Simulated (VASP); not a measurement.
# GaAs (F-43m) in VASP: dielectric tensor with r2SCAN

Aim: the dielectric tensor of GaAs with r2SCAN.

All numbers are computed with VASP 6.6.1; they aren't measurements. Logs are shortened: lines on timing, memory, paths and dates and some standing lists are left out, and cuts for length are marked.

### Step 1. The cell of the first run

It takes space group F-43m (No. 216, cubic). Conventional cell: a = 5.666 Å, b = 5.666 Å, c = 5.666 Å, α = 90.00°, β = 90.00°, γ = 90.00°. Within 3.2 Å of Ga (site symmetry -43m) lie 4 As at 2.45 Å. Within 3.2 Å of As (site symmetry -43m) lie 4 Ga at 2.45 Å.

### Step 2. Dielectric tensor, r2SCAN

Contents of INCAR:

```
SYSTEM = GaAs
  PREC = Accurate
  ENCUT = 440
  EDIFF = 1E-8
  ISMEAR = 0
  SIGMA = 0.01
  LREAL = .FALSE.
  LASPH = .TRUE.
  NELM = 120
  ALGO = Normal
  ISIF = 2
  LWAVE = .FALSE.
  LCHARG = .FALSE.
  METAGGA = R2SCAN
  LMIXTAU = .TRUE.
  LCALCEPS = .TRUE.
  GGA_COMPAT = .FALSE.
  KPAR = 8
```

Contents of KPOINTS:

```
regular mesh
0
G
  6 6 6
  0 0 0
```

Contents of POSCAR:

```
GaAs
1.0
    0.0000000000      2.8330850794      2.8330850794
    2.8330850794      0.0000000000      2.8330850794
    2.8330850794      2.8330850794      0.0000000000
Ga As
1 1
Direct
    0.0000000000      0.0000000000      0.0000000000
    0.2500000000      0.2500000000      0.2500000000
```

Potentials or basis: VASP PAW PBE potentials, release 64 (Ga_d, As).

Launch:

```sh
$ cat potpaw_PBE.64/Ga_d/POTCAR potpaw_PBE.64/As/POTCAR > POTCAR
$ mpirun -np 8 vasp_std > vasp.out
```

OUTCAR:

```text
SYSTEM = GaAs
   PREC = Accurate
   ENCUT = 440
   EDIFF = 1E-8
   ISMEAR = 0
   LREAL = .FALSE.
   LASPH = .TRUE.
   NELM = 120
   ISIF = 2
   METAGGA = R2SCAN

 ion  position               nearest neighbor table
   1  0.000  0.000  0.000-   2 2.45   2 2.45   2 2.45   2 2.45
   2  0.250  0.250  0.250-   1 2.45   1 2.45   1 2.45   1 2.45

  LATTYP: Found a face centered cubic cell.
 ALAT       =     5.6661701588

  Lattice vectors:

 A1 = (   0.0000000000,   2.8330850794,   2.8330850794)
 A2 = (   2.8330850794,   0.0000000000,   2.8330850794)
 A3 = (   2.8330850794,   2.8330850794,   0.0000000000)

Analysis of symmetry for initial positions (statically):
=====================================================================
 Subroutine PRICEL returns:
 Original cell was already a primitive cell.

 Routine SETGRP: Setting up the symmetry group for a
 face centered cubic supercell.

 Subroutine GETGRP returns: Found 24 space group operations
 (whereof 24 operations were pure point group operations)
 out of a pool of 48 trial point group operations.

The static configuration has the point symmetry T_d .

Analysis of symmetry for dynamics (positions and initial velocities):
=====================================================================
 Subroutine PRICEL returns:
 Original cell was already a primitive cell.

 Routine SETGRP: Setting up the symmetry group for a
 face centered cubic supercell.

 Subroutine GETGRP returns: Found 24 space group operations
 (whereof 24 operations were pure point group operations)
 out of a pool of 48 trial point group operations.

The dynamic configuration has the point symmetry T_d .

 Subroutine INISYM returns: Found 24 space group operations
 (whereof 24 operations are pure point group operations),
 and found     1 'primitive' translations

----------------------------------------------------------------------------------------

                                     Primitive cell

  volume of cell :      45.4788

  direct lattice vectors                    reciprocal lattice vectors
     0.000000000  2.833085079  2.833085079    -0.176486052  0.176486052  0.176486052
     2.833085079  0.000000000  2.833085079     0.176486052 -0.176486052  0.176486052
     2.833085079  2.833085079  0.000000000     0.176486052  0.176486052 -0.176486052

  length of vectors
     4.006587343  4.006587343  4.006587343     0.305682808  0.305682808  0.305682808

  position of ions in fractional coordinates (direct lattice)
     0.000000000  0.000000000  0.000000000
     0.250000000  0.250000000  0.250000000

  ion indices of the primitive-cell ions
   primitive index   ion index
                 1           1
                 2           2

----------------------------------------------------------------------------------------

 KPOINTS: regular mesh

Automatic generation of k-mesh.
 Grid dimensions read from file:
 generate k-points for:    6    6    6

 Generating k-lattice:

  Cartesian coordinates                     Fractional coordinates (reciprocal lattice)
    -0.029414342  0.029414342  0.029414342     0.166666667  0.000000000  0.000000000
     0.029414342 -0.029414342  0.029414342     0.000000000  0.166666667  0.000000000
     0.029414342  0.029414342 -0.029414342     0.000000000  0.000000000  0.166666667

  Length of vectors
     0.050947135  0.050947135  0.050947135

  Shift w.r.t. Gamma in fractional coordinates (k-lattice)
     0.000000000  0.000000000  0.000000000

 Subroutine IBZKPT returns following result:
 ===========================================

 Found     16 irreducible k-points:

 Following reciprocal coordinates:
            Coordinates               Weight
  0.000000  0.000000  0.000000      1.000000
  0.166667  0.000000  0.000000      8.000000
  0.333333  0.000000  0.000000      8.000000
  0.500000  0.000000  0.000000      4.000000
  0.166667  0.166667  0.000000      6.000000
  0.333333  0.166667  0.000000     24.000000
[... 8 lines left out ...]
 -0.333333  0.333333  0.166667     24.000000
 -0.333333  0.500000  0.166667     12.000000
   k-points           NKPTS =     16   k-points in BZ     NKDIM =     16   number of bands    NBANDS=     13
   number of dos      NEDOS =    301   number of ions     NIONS =      2
   total plane-waves  NPLWV =  21952
   dimension x,y,z NGX =    28 NGY =   28 NGZ =   28
   dimension x,y,z NGXF=    56 NGYF=   56 NGZF=   56
   ions per type =               1   1
   NGX,Y,Z   is equivalent  to a cutoff of  11.62, 11.62, 11.62 a.u.
   NGXF,Y,Z  is equivalent  to a cutoff of  23.24, 23.24, 23.24 a.u.
 SYSTEM =  GaAs
   PREC   = accura    normal or accurate (medium, high low for compatibility)
   ISTART =      0    job   : 0-new  1-cont  2-samecut
   ICHARG =      2    charge: 1-file 2-atom 10-const
   ISPIN  =      1    spin polarized calculation?
   LNONCOLLINEAR =      F non collinear calculations
   LSORBIT =      F    spin-orbit coupling
   LASPH  =      T    aspherical Exc in radial PAW
   ENCUT  =  440.0 eV  32.34 Ry    5.69 a.u.   6.85  6.85  6.85*2*pi/ulx,y,z
   NELM   =    120;   NELMIN=  2; NELMDL= -5     # of ELM steps
   EDIFF  = 0.1E-07   stopping-criterion for ELM
   LREAL  =      F    real-space projection
   EDIFFG = 0.1E-06   stopping-criterion for IOM
   NSW    =      0    number of steps for IOM
   IBRION =     -1    ionic relax: 0-MD 1-quasi-New 2-CG
   NFREE  =      0    steps in history (QN), initial steepest desc. (CG)
   ISIF   =      2    stress and relaxation
   ISYM   =      2    0-nonsym 1-usesym 2-fastsym
   POTIM  = 0.5000    time-step for ionic-motion
   TEBEG  =    0.0;   TEEND  =   0.0 temperature during run
   PSTRESS=    0.0 pullay stress
   NELECT =      18.0000    total number of electrons
   NUPDOWN=      -1.0000    fix difference up-down
   EMIN   =  10.00;   EMAX   =-10.00  energy-range for DOS
   EFERMI =   0.00;   METHOD = LEGACY
   ISMEAR =     0;   SIGMA  =   0.01  broadening in eV -4-tet -1-fermi 0-gaus
   EFERMI_NEDOS =   21; number of points for ismear=-14 and -15
   IALGO  =     38    algorithm
   IMIX   =      4    mixing-type and parameters
     AMIX     =   0.40;   BMIX     =  1.00
     AMIX_MAG =   1.60;   BMIX_MAG =  1.00
  volume/ion in A,a.u.               =      22.74       153.45
  Fermi-wavevector in a.u.,A,eV,Ry     =   1.201977  2.271407 19.656990  1.444748
  Thomas-Fermi vector in A             =   2.337771
   LORBIT       =      0    0 simple, 1 ext, 2 COOP (PROOUT), +10 PAW based schemes
   METAGGA = R2SCAN    functional components
   LHFCALC =     F    Hartree Fock is set to
   AEXX    =    0.0000 exact exchange contribution
   IVDW    =     0    specifies the selected vdW correction
   LEPSILON=     F    determine dielectric tensor
   LRPA    =     F    only Hartree local field effects (RPA)
   LRPA       =     F
 non-spin polarized calculation
 Gauss-broadening in eV      SIGMA  =   0.01
  energy-cutoff  :      440.00
  volume of cell :       45.48
 maximum number of plane-waves:       962
   NGX = 13   NGY = 13   NGZ = 13

 number of electron      17.9999987 magnetization

 Free energy of the ion-electron system (eV)
  ---------------------------------------------------
  ext. energy  EPLUGINS =         0.00000000
  ---------------------------------------------------
  free energy    TOTEN  =       -27.03537029 eV

  energy without entropy =      -27.03537029  energy(sigma->0) =      -27.03537029

 E-fermi :   3.6739     XC(G=0): -10.2208

 val. band max:        3.6239560078   @ k =   0.0000   0.0000   0.0000
 cond. band min:   10000.0000000000   @ k =   0.0000   0.0000   0.0000
 fundamental gap:   9996.3760439922
 Fermi energy:         3.6738542916

 k-point     1 :       0.0000    0.0000    0.0000
  band No.  band energies     occupation
      1     -11.6116      2.00000
      2     -11.6108      2.00000
      3     -11.6101      2.00000
      4     -11.5228      2.00000
      5     -11.5228      2.00000
      6      -9.5379      2.00000
      7       3.6234      2.00000
      8       3.6235      2.00000
      9       3.6240      2.00000
     10   10000.0000      0.00000
     11   10000.0000      0.00000
     12   10000.0000      0.00000
     13   10000.0000      0.00000
[... 353 lines left out ...]
 k-point    24 :       0.0000    0.3333    0.1667
  band No.  band energies     occupation
      1     -11.6815      2.00000
      2     -11.5888      2.00000
      3     -11.5865      2.00000
      4     -11.5311      2.00000
      5     -11.5170      2.00000
      6      -8.3952      2.00000
      7      -1.1775      2.00000
      8       1.7481      2.00000
      9       2.0157      2.00000
     10   10000.0000      0.00000
     11   10000.0000      0.00000
     12   10000.0000      0.00000
     13   10000.0000      0.00000

 [... further k-points ...]

------------------------ aborting loop because EDIFF is reached ----------------------------------------

            Ionic dipole moment: p[ion]=(     7.08271     7.08271     7.08271 ) |e| Angst

 Total electronic dipole moment: p[elc]=(     0.02087     0.02087     0.04602 ) |e| Angst

 MACROSCOPIC STATIC DIELECTRIC TENSOR (including local field effects)
 ------------------------------------------------------
          11.032679     0.000000    -0.000000
           0.000000    11.032679    -0.000000
           0.000000     0.000000    11.032679
 ------------------------------------------------------

 PIEZOELECTRIC TENSOR (including local field effects) (e Angst)
          XX          YY          ZZ          XY          YZ          ZX
  --------------------------------------------------------------------------------
  x    -0.00000    -0.00000    -0.00000    -0.00000    -2.34355     0.00000
  y     0.00000     0.00000     0.00000     0.00000    -0.00000    -2.34355
  z     0.00000     0.00000     0.00000    -2.34355    -0.00000     0.00000

 PIEZOELECTRIC TENSOR (including local field effects) (C/m^2)
          XX          YY          ZZ          XY          YZ          ZX
  --------------------------------------------------------------------------------
  x    -0.00000    -0.00000    -0.00000    -0.00000    -0.82561     0.00000
  y     0.00000     0.00000     0.00000     0.00000    -0.00000    -0.82561
  z     0.00000     0.00000     0.00000    -0.82561    -0.00000     0.00000

 BORN EFFECTIVE CHARGES (including local field effects) (in |e|, cummulative output)
 ---------------------------------------------------------------------------------
 ion    1
    1     2.14566     0.00000     0.00000
    2    -0.00000     2.14566    -0.00000
    3     0.00000     0.00000     2.14566
 ion    2
    1    -2.14566     0.00000     0.00000
    2     0.00000    -2.14566     0.00000
    3    -0.00000    -0.00000    -2.14566

  FORCE on cell =-STRESS in cart. coord.  units (eV):
  Direction    XX          YY          ZZ          XY          YZ          ZX
  --------------------------------------------------------------------------------------
  -------------------------------------------------------------------------------------
  Total        0.0023948      0.0023948      0.0023948     -0.0000000     -0.0000000      0.0000000
  in kB        0.0843662      0.0843662      0.0843662     -0.0000000     -0.0000000      0.0000000
  external PRESSURE =       0.0843662 kB  Pullay stress =       0.0000000 kB

 VOLUME and BASIS-vectors are now :
 -----------------------------------------------------------------------------
  energy-cutoff  :      440.00
  volume of cell :       45.48
      direct lattice vectors                 reciprocal lattice vectors
     0.000000000  2.833085079  2.833085079    -0.176486052  0.176486052  0.176486052
     2.833085079  0.000000000  2.833085079     0.176486052 -0.176486052  0.176486052
     2.833085079  2.833085079  0.000000000     0.176486052  0.176486052 -0.176486052

 POSITION                                       TOTAL-FORCE (eV/Angst)
 -----------------------------------------------------------------------------------
      0.00000      0.00000      0.00000         0.000000      0.000000      0.000000
      1.41654      1.41654      1.41654        -0.000000     -0.000000     -0.000000
 -----------------------------------------------------------------------------------
    total drift:                               -0.000002     -0.000002     -0.000002

  FREE ENERGIE OF THE ION-ELECTRON SYSTEM (eV)
  ---------------------------------------------------
  free  energy   TOTEN  =       -27.0353702854 eV

  energy  without entropy=      -27.0353702854  energy(sigma->0) =      -27.03537029
```

Wall time 13 min (8 MPI ranks of Intel Xeon Platinum 8259CL at 2.50GHz (Skylake/Cascade Lake), shared host); peak memory 0.3 GiB.

Results:

```yaml
Band_gap_on_the_k_mesh: 0.94 eV
Electronic_dielectric_tensor_diagonal: 11.03
Born_charges_mean_of_the_diagonal: Ga +2.15; As -2.15 e
```

Electronic dielectric tensor:
```
11.03  0.00  0.00
 0.00 11.03  0.00
 0.00  0.00 11.03
```

Born effective charge tensors (e):
atom 1, Ga
```
2.15 0.00 0.00
0.00 2.15 0.00
0.00 0.00 2.15
```
atom 2, As
```
-2.15  0.00  0.00
 0.00 -2.15  0.00
 0.00  0.00 -2.15
```

Dipole moments of the cell (e·Å, modulo the quantum; the electronic one includes what the last applied field induces): ionic 7.083, 7.083, 7.083; electronic 0.021, 0.021, 0.046

Caveat: the PAW data sets were made with another functional, which shifts forces and pressure a little.

Where the log of VASP gives a gap of about 10000 eV, its empty bands hold a placeholder energy. The results here don't use that gap.

A field or a displacement lowers the symmetry, so a later listing in VASP's log can have more k points than the NKPTS at its start.

A second look at the settings:

There is a warning in the output of the VASP run above:

```
One or more components of EFIELD_PEAD are too large for comfort. In
all probability, you are too near to the onset of Zener tunneling.
Possible SOLUTIONS:
) Choose a smaller electric field.
) Use a less dense grid of k-points.
```

The finite field is too strong for this gap and k mesh. Near the onset of Zener tunnelling the polarised state is no longer stable, and the response needn't be linear. A weaker field also needs a tight EDIFF, as the signal shrinks with it.

The run was repeated with this line in the INCAR, all else as before:

```
EFIELD_PEAD = 0.002 0.002 0.002
```

The warning no longer appears.

|  | first run | second run |
| --- | --- | --- |
| electronic dielectric constant, mean of the diagonal | 11.03 | 10.81 |
| largest Born charge in size, mean of the diagonal (e) | 2.15 | 2.13 |

With the change the dielectric constant falls by 0.22 (2.0 %) and the largest Born charge falls by 0.02 e. The weaker field's signal is nearer the noise of the electronic convergence, so the difference is a guide to the uncertainty rather than a correction.

Both runs used VASP 6.6.1, the later one in a build with local bug fixes that don't change this comparison. The second took 8.9 min on one core of an Intel Xeon 6975P-C, on a shared host.
